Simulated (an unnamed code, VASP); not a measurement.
## PtS2 in two plane-wave programs

One calculation is typed for both programs; each brings its own data sets. How far apart do they land? The cell is taken from a series of runs on this material, whose earlier steps may have relaxed, scaled, displaced or heated it; both programs get it as it stands.

Method: plane waves, with VASP 6.6.1 beside it; PBE, in the unnamed code.

## Step 1: Set-up

The cell holds 6 atoms: 2 Pt and 4 S. Cell: a = 3.548 Å, b = 3.548 Å, c = 38.400 Å, α = 90.0°, β = 90.0°, γ = 120.0°. Vacuum lies along c.

As a file:

```
Pt S
1.0
     3.54821    0.00000    0.00000
    -1.77410    3.07284    0.00000
     0.00000    0.00000   38.40000
Pt S
2 4
Direct
  0.00000 0.00000 0.43327
  0.33333 0.66667 0.56677
  0.33333 0.66667 0.46517
  0.66667 0.33333 0.40093
  0.00000 0.00000 0.59907
  0.66667 0.33333 0.53471
```

## Step 2: VASP: G0W0 gap, PBE

Quasiparticle shifts depend on high empty states and on the cores, so they are the hardest test of two PAW sets.

Lines of VASP's logs that name or quote its potential files are left out.

The run reads the wave functions of an earlier VASP run, which isn't shown here.

The input, INCAR:

```
SYSTEM = PtS2
PREC = Accurate
ENCUT = 340
ISMEAR = 0
SIGMA = 0.01
LREAL = .FALSE.
GGA = PE
NBANDS = 647
LASPH = .TRUE.
ALGO = EVGW0
NELMGW = 1
ENCUTGW = 75
NOMEGA = 64
PRECFOCK = Fast
NBANDSGW = 38
LWAVE = .FALSE.
LCHARG = .FALSE.
```

The input, POSCAR:

```
PtS2
1.0
    3.5482051191      0.0000000000      0.0000000000
   -1.7741025596      3.0728357710      0.0000000000
    0.0000000000      0.0000000000     38.4000000000
Pt S
2 4
Direct
    0.0000000000      0.0000000000      0.4332705896
    0.3333333333      0.6666666667      0.5667712409
    0.3333333333      0.6666666667      0.4651733962
    0.6666666667      0.3333333333      0.4009256785
    0.0000000000      0.0000000000      0.5990743215
    0.6666666667      0.3333333333      0.5347120900
```

The input, KPOINTS:

```
Automatic mesh
0
Gamma
6 6 1
0 0 0
```

PAW data sets: Pt_sv_GW and S_GW (PBE family, release 64).

Command:

```sh
> export OMP_NUM_THREADS=3
> mpirun -np 1 vasp_std
```

Numbers of over 12 decimals in the logs are rounded to 6 here.

The program printed:

```text
[banner, memory and clock lines left out]
running    1 mpi-ranks, on    1 nodes
 distrk:  each k-point on    1 cores,    1 groups
 distr:  one band on    1 cores,    1 groups
 Offloading initialized ...    1 GPUs detected
 POSCAR found type information on POSCAR PtS
 POSCAR found :  2 types and       6 ions
|                                                                             |
|           W    W    AA    RRRRR   N    N  II  N    N   GGGG   !!!           |
|           W    W   A  A   R    R  NN   N  II  NN   N  G    G  !!!           |
|           W    W  A    A  R    R  N N  N  II  N N  N  G       !!!           |
|           W WW W  AAAAAA  RRRRR   N  N N  II  N  N N  G  GGG   !            |
|           WW  WW  A    A  R   R   N   NN  II  N   NN  G    G                |
|           W    W  A    A  R    R  N    N  II  N    N   GGGG   !!!           |
|                                                                             |
|     The default for ENCUTGWSOFT is different in this version of VASP.       |
|     please manually set ENCUTGWSOFT =75 in the INCAR file.                  |
|                                                                             |

 LDA part: xc-table for (Slater+PW92), standard interpolation
 found WAVECAR, reading the header
 POSCAR, INCAR and KPOINTS ok, starting setup
 FFT: planning ... GRIDC
 FFT: planning ... GRID_SOFT
 FFT: planning ... GRID
 reading WAVECAR
 the WAVECAR file was read successfully
 initial charge from wavefunction

 The Fermi energy was updated, please check that it is located mid-gap
 values below the HOMO (VB) or above the LUMO (CB) will cause erroneous energies
 E-fermi :  -1.9759

 calculate exact exchange contribution
 the WAVEDER file was read successfully
|                                                                             |
|           W    W    AA    RRRRR   N    N  II  N    N   GGGG   !!!           |
|           W    W   A  A   R    R  NN   N  II  NN   N  G    G  !!!           |
|           W    W  A    A  R    R  N N  N  II  N N  N  G       !!!           |
|           W WW W  AAAAAA  RRRRR   N  N N  II  N  N N  G  GGG   !            |
|           WW  WW  A    A  R   R   N   NN  II  N   NN  G    G                |
|           W    W  A    A  R    R  N    N  II  N    N   GGGG   !!!           |
|                                                                             |
|     Automatic setting of frequency mesh for GW failed. Frequency mesh       |
|     properly not suitable for determining QP energies. Consider             |
|     increasing number of kpoints.                                           |
|                                                                             |

energies w=
    0.000    0.000    1.055    0.000    2.107    0.000    3.156    0.000
    4.197    0.000    5.231    0.000    6.255    0.000    7.268    0.000
    8.269    0.000    9.257    0.000   10.233    0.000   11.195    0.000
   12.145    0.000   13.082    0.000   14.008    0.000   14.922    0.000
   15.827    0.000   16.723    0.000   17.612    0.000   18.495    0.000
   19.373    0.000   20.249    0.000   21.123    0.000   21.998    0.000
   22.875    0.000   23.757    0.000   24.646    0.000   25.543    0.000
   26.451    0.000   27.373    0.000   28.312    0.000   29.270    0.000
   30.250    0.000   31.257    0.000   32.293    0.000   33.364    0.000
   34.473    0.000   35.627    0.000   36.830    0.000   38.090    0.000
   39.415    0.000   40.812    0.000   42.293    0.000   43.868    0.000
   45.551    0.000   47.359    0.000   49.309    0.000   51.425    0.000
   53.733    0.000   56.265    0.000   59.063    0.000   62.174    0.000
   65.662    0.000   69.602    0.000   74.097    0.000   79.277    0.000
   85.316    0.000   92.450    0.000  101.011    0.000  111.474    0.000
  124.546    0.000  141.332    0.000  163.657    0.000  194.759    0.000
 responsefunction array rank=     673
 LDA part: xc-table for (Slater+PW92), standard interpolation

 allocating  64 responsefunctions rank=   673
 shmem allocating  64 responsefunctions rank=   673
 response function shared by NCSHMEM nodes    1
 Doing            64  frequencies on each core in blocks of            64
NQ=   1    0.0000    0.0000    0.0000,
|.........|.........|.........|.........|.........|.........|.........|.........
 performed       1676000 updates of chi_q(r,r)
 total number of BLAS operations       6076.22 Gflops
NQ=   2    0.1667    0.0000    0.0000,
|.........|.........|.........|.........|.........|.........|.........|.........
 performed       4336000 updates of chi_q(r,r)
 total number of BLAS operations      15040.60 Gflops
NQ=   3    0.3333    0.0000    0.0000,
|.........|.........|.........|.........|.........|.........|.........|.........
 performed       6996000 updates of chi_q(r,r)
 total number of BLAS operations      22959.98 Gflops
NQ=   4    0.5000    0.0000    0.0000,
|.........|.........|.........|.........|.........|.........|.........|.........
 performed       9213000 updates of chi_q(r,r)
 total number of BLAS operations      28887.47 Gflops
NQ=   5    0.1667    0.1667    0.0000,
|.........|.........|.........|.........|.........|.........|.........|.........
 performed      12020000 updates of chi_q(r,r)
 total number of BLAS operations      37718.34 Gflops
NQ=   6    0.3333    0.1667    0.0000,
|.........|.........|.........|.........|.........|.........|.........|.........
 performed      15122000 updates of chi_q(r,r)
 total number of BLAS operations      46624.97 Gflops
NQ=   7    0.3333    0.3333    0.0000,
|.........|.........|.........|.........|.........|.........|.........|.........
 performed      17044000 updates of chi_q(r,r)
 total number of BLAS operations      52499.82 Gflops
 resolving degeneracies of screened two electron integrals

 calculate QP shifts <psi_nk| G(iteration)W_0 |psi_nk>: iteration 1
 entering main loop
```

Hardware: 1 × NVIDIA H100 80GB HBM3 (shared with other runs) with 1 MPI rank × 3 threads of AMD EPYC 7R13 (Zen 3), shared host.

Parts of OUTCAR (step 2):

```text
ion  position               nearest neighbor table
   1  0.000  0.000  0.433-   3 2.39   3 2.39   3 2.39   4 2.40   4 2.40   4 2.40
   2  0.333  0.667  0.567-   6 2.39   6 2.39   6 2.39   5 2.39   5 2.39   5 2.39
   3  0.333  0.667  0.465-   1 2.39   1 2.39   1 2.39
   4  0.667  0.333  0.401-   1 2.40   1 2.40   1 2.40
   5  0.000  0.000  0.599-   2 2.39   2 2.39   2 2.39
   6  0.667  0.333  0.535-   2 2.39   2 2.39   2 2.39

  LATTYP: Found a hexagonal cell.
 ALAT       =     3.5482051191
 C/A-ratio  =    10.8223732031

 Subroutine GETGRP returns: Found  6 space group operations
 (whereof  6 operations were pure point group operations)

The static configuration has the point symmetry C_3v.

 Found      7 irreducible k-points:

   k-points           NKPTS =      7   k-points in BZ     NKDIM =     36   number of bands    NBANDS=    647

   dimension x,y,z NGX =    24 NGY =   24 NGZ =  240
   dimension x,y,z NGXF=    48 NGYF=   48 NGZF=  480

   ENCUT  =  340.0 eV  24.99 Ry    5.00 a.u.   5.33  5.33 57.73*2*pi/ulx,y,z

   NELECT =      60.0000    total number of electrons

  energy-cutoff  :      340.00
  volume of cell :      418.68
      direct lattice vectors                 reciprocal lattice vectors
     3.548205119  0.000000000  0.000000000     0.281832635  0.162716148 -0.000000000
    -1.774102560  3.072835771  0.000000000     0.000000000  0.325432296  0.000000000
     0.000000000  0.000000000 38.400000000     0.000000000 -0.000000000  0.026041667

 k-points in reciprocal lattice and weights: Automatic mesh
   0.00000000  0.00000000  0.00000000       0.028
   0.16666667  0.00000000  0.00000000       0.167
   0.33333333  0.00000000  0.00000000       0.167
   0.50000000  0.00000000  0.00000000       0.083
   0.16666667  0.16666667  0.00000000       0.167
   0.33333333  0.16666667  0.00000000       0.333
   0.33333333  0.33333333  0.00000000       0.056

 E-fermi :  -1.9759

 QP shifts <psi_nk| G(iteration)W_0 |psi_nk>: iteration 1
 for sc-GW calculations column KS-energies equals QP-energies in previous step
 and V_xc(KS)=  KS-energies - (<T + V_ion + V_H > + <T+V_H+V_ion>^1  + <V_x>^1)
 k-point   1 :       0.0000    0.0000    0.0000
  band No.  KS-energies  QP-energies   sigma(KS)   V_xc(KS)     V^pw_x(r,r')   Z            occupation Imag(sigma)
    ...
     27      -3.5678      -4.0185     -14.4610     -13.8820     -15.8649       0.7782       2.0000       0.2468
     28      -3.3919      -3.8286     -14.5129     -13.9520     -15.8746       0.7786       2.0000       0.2376
     29      -3.3919      -3.8286     -14.5129     -13.9520     -15.8746       0.7786       2.0000       0.2376
     30      -2.9311      -3.3494     -14.4862     -13.9461     -15.8007       0.7745       2.0000       0.2331
     31      -0.0986       0.9758     -15.1306     -16.4916     -12.6859       0.7894       0.0000      -0.2936
     32      -0.0986       0.9758     -15.1306     -16.4916     -12.6859       0.7894       0.0000      -0.2936
     33       0.1331       1.2385     -15.2583     -16.6567     -12.6990       0.7905       0.0000      -0.3184
     34       0.1331       1.2385     -15.2583     -16.6567     -12.6990       0.7905       0.0000      -0.3184
    ...

 k-point   2 :       0.1667    0.0000    0.0000
  band No.  KS-energies  QP-energies   sigma(KS)   V_xc(KS)     V^pw_x(r,r')   Z            occupation Imag(sigma)
    ...
     27      -3.4224      -3.9693     -15.4920     -14.7847     -17.5475       0.7731       2.0000       0.3100
     28      -3.3173      -3.7639     -15.6161     -15.0414     -17.3499       0.7771       2.0000       0.2567
     29      -3.2603      -3.7847     -16.1601     -15.4819     -18.3271       0.7732       2.0000       0.3042
     30      -2.6337      -3.0165     -15.8605     -15.3667     -17.4415       0.7753       2.0000       0.2245
     31      -1.1605      -0.2533     -14.6664     -15.8102     -12.4640       0.7932       0.0000      -0.2102
     32      -0.9481      -0.0166     -14.7163     -15.8901     -12.4412       0.7936       0.0000      -0.2233
     33      -0.4639       0.5766     -14.8214     -16.1428     -12.3505       0.7875       0.0000      -0.2745
     34      -0.1716       0.9111     -15.0129     -16.3871     -12.4119       0.7879       0.0000      -0.3032
    ...

 k-point   3 :       0.3333    0.0000    0.0000
  band No.  KS-energies  QP-energies   sigma(KS)   V_xc(KS)     V^pw_x(r,r')   Z            occupation Imag(sigma)
    ...
     27      -4.1474      -4.6776     -16.8780     -16.1947     -19.3858       0.7759       2.0000       0.3436
     28      -3.9570      -4.4703     -16.7645     -16.1036     -19.1577       0.7766       2.0000       0.3272
     29      -3.8304      -4.3826     -16.1573     -15.4412     -18.5064       0.7712       2.0000       0.3460
     30      -3.4249      -3.9306     -16.2812     -15.6262     -18.4935       0.7720       2.0000       0.3137
     31      -1.2397      -0.3058     -15.2183     -16.3992     -12.9385       0.7908       0.0000      -0.2189
     32      -0.6311       0.3573     -15.0615     -16.3124     -12.5643       0.7901       0.0000      -0.2694
     33      -0.5373       0.5061     -14.8642     -16.1913     -12.3282       0.7862       0.0000      -0.2830
     34      -0.1787       0.9191     -15.0333     -16.4293     -12.3266       0.7864       0.0000      -0.3207
    ...

 k-point   4 :       0.5000    0.0000    0.0000
  band No.  KS-energies  QP-energies   sigma(KS)   V_xc(KS)     V^pw_x(r,r')   Z            occupation Imag(sigma)
    ...
     27      -4.9755      -5.5460     -18.3017     -17.5580     -21.7410       0.7671       2.0000       0.4898
     28      -4.8245      -5.3743     -18.7384     -18.0204     -22.2145       0.7657       2.0000       0.4930
     29      -4.7636      -5.4156     -14.2178     -13.3744     -16.3581       0.7731       2.0000       0.4044
     30      -4.4053      -5.0034     -14.0992     -13.3264     -16.0380       0.7739       2.0000       0.3562
     31      -0.4377       0.6313     -15.8512     -17.2097     -13.1456       0.7869       0.0000      -0.3098
     32      -0.4108       0.6432     -15.0261     -16.3678     -12.4569       0.7856       0.0000      -0.2983
     33      -0.2618       0.8179     -15.6849     -17.0565     -12.9122       0.7872       0.0000      -0.3237
     34      -0.0033       1.1177     -15.2338     -16.6581     -12.4795       0.7870       0.0000      -0.3439
    ...

[... 3 further parts left out ...]
```

## Going back to the frequency grid

Before these numbers are used, one warning in the log of VASP's run of step 2 needs an answer:

```text
 -----------------------------------------------------------------------------
|                                                                             |
|           W    W    AA    RRRRR   N    N  II  N    N   GGGG   !!!           |
|           W    W   A  A   R    R  NN   N  II  NN   N  G    G  !!!           |
|           W    W  A    A  R    R  N N  N  II  N N  N  G       !!!           |
|           W WW W  AAAAAA  RRRRR   N  N N  II  N  N N  G  GGG   !            |
|           WW  WW  A    A  R   R   N   NN  II  N   NN  G    G                |
|           W    W  A    A  R    R  N    N  II  N    N   GGGG   !!!           |
|                                                                             |
|     Automatic setting of frequency mesh for GW failed. Frequency mesh       |
|     properly not suitable for determining QP energies. Consider             |
|     increasing number of kpoints.                                           |
|                                                                             |
 -----------------------------------------------------------------------------
```

NOMEGA = 64 has to cover frequencies up to 195 eV, and near 10 eV its points are 0.98 eV apart. Its first step, 1.05 eV, is too large beside a starting gap of 1.32 eV. The warning suggests more k points, but the grid itself can be refined on the same mesh. Unless CSHIFT is set, fewer frequencies also mean a wider broadening of the response, and a wide broadening shifts the quasiparticle levels.

The rerun takes more frequencies, sets the end of the grid's dense part (OMEGAMAX), and fixes CSHIFT so that grid and broadening can be tested one at a time. After a fresh ground state and empty bands, the GW step runs with these changes:

```diff
-NBANDS = 647
+NBANDS = 648
-NOMEGA = 64
+NOMEGA = 384
+MAXMEM = 1400
+OMEGAMAX = 30
+CSHIFT = 0.2
```

MAXMEM only caps each rank's memory. NBANDS is rounded up to a multiple of the ranks. Started by `mpirun -np 27 vasp_std`, it gives these band edges in OUTCAR:

```text
 k-point   2 :       0.1667    0.0000    0.0000
  band No.  KS-energies  QP-energies   sigma(KS)   V_xc(KS)     V^pw_x(r,r')   Z            occupation Imag(sigma)
    ...
     30      -2.6337      -2.8246     -15.6189     -15.3667     -17.4415       0.7571       2.0000       0.0267
    ...
 k-point   5 :       0.1667    0.1667    0.0000
  band No.  KS-energies  QP-energies   sigma(KS)   V_xc(KS)     V^pw_x(r,r')   Z            occupation Imag(sigma)
    ...
     31      -1.2898      -0.6026     -14.7456     -15.6494     -12.1381       0.7604       0.0000      -0.0304
```

All runs of the test:

| run | NOMEGA | OMEGAMAX (eV) | CSHIFT (eV) | spacing near 10 eV (eV) | grid warning | gap (eV) |
| --- | --- | --- | --- | --- | --- | --- |
| first run | 64 | default | default | 0.98 | yes | 2.650 |
| the same again | 64 | default | default | 0.98 | yes | 2.650 |
| test | 192 | 30 | 0.4 | 0.30 | no | 2.257 |
| test | 192 | 30 | 0.2 | 0.30 | no | 2.219 |
| rerun | 384 | 30 | 0.2 | 0.15 | no | 2.222 |
| test | 384 | 30 | 0.1 | 0.15 | no | 2.212 |

Doubling the grid from 192 to 384 points moves the gap by 3 meV, and the warning is gone. Halving the broadening from 0.4 to 0.2 eV moves it by 38 meV, and halving it again by 11 meV. So the frequency integration is now good to about 0.03 eV. Differences are taken before rounding. The first run was on 1 × NVIDIA H100 80GB HBM3 (shared with other runs) with 1 MPI rank × 3 threads of AMD EPYC 7R13 (Zen 3), shared host. The new runs used another build of VASP 6.6.1, on 27 MPI ranks of AMD EPYC (Zen 4) in a virtual machine, shared host.

The quasiparticle gap on this mesh is 2.22 eV, not 2.65 eV: the first grid put it 0.43 eV (19 %) too high. The smallest direct gap goes from 2.76 to 2.34 eV. Anything else that rests on VASP's first quasiparticle levels still carries the first grid's error. Convergence in the bands, the response cutoff and the k mesh is a separate matter, which this test doesn't settle.

[end of part 1 of 2]

[Lines on the potential files, build, host, timing and source positions are cut from VASP's logs without a mark.]

[Logs are printed without paths, hosts, clocks, repeated set-up lines and the standing remarks that a program may print on its own settings, such as how far it seeks lower states.]

[Hosts, paths, dates, database ids (printed as entryN), source tags and the programs' standing remarks are cut or masked in the printed files.]

[VASP runs that did not converge can be left out without a line of their own.]
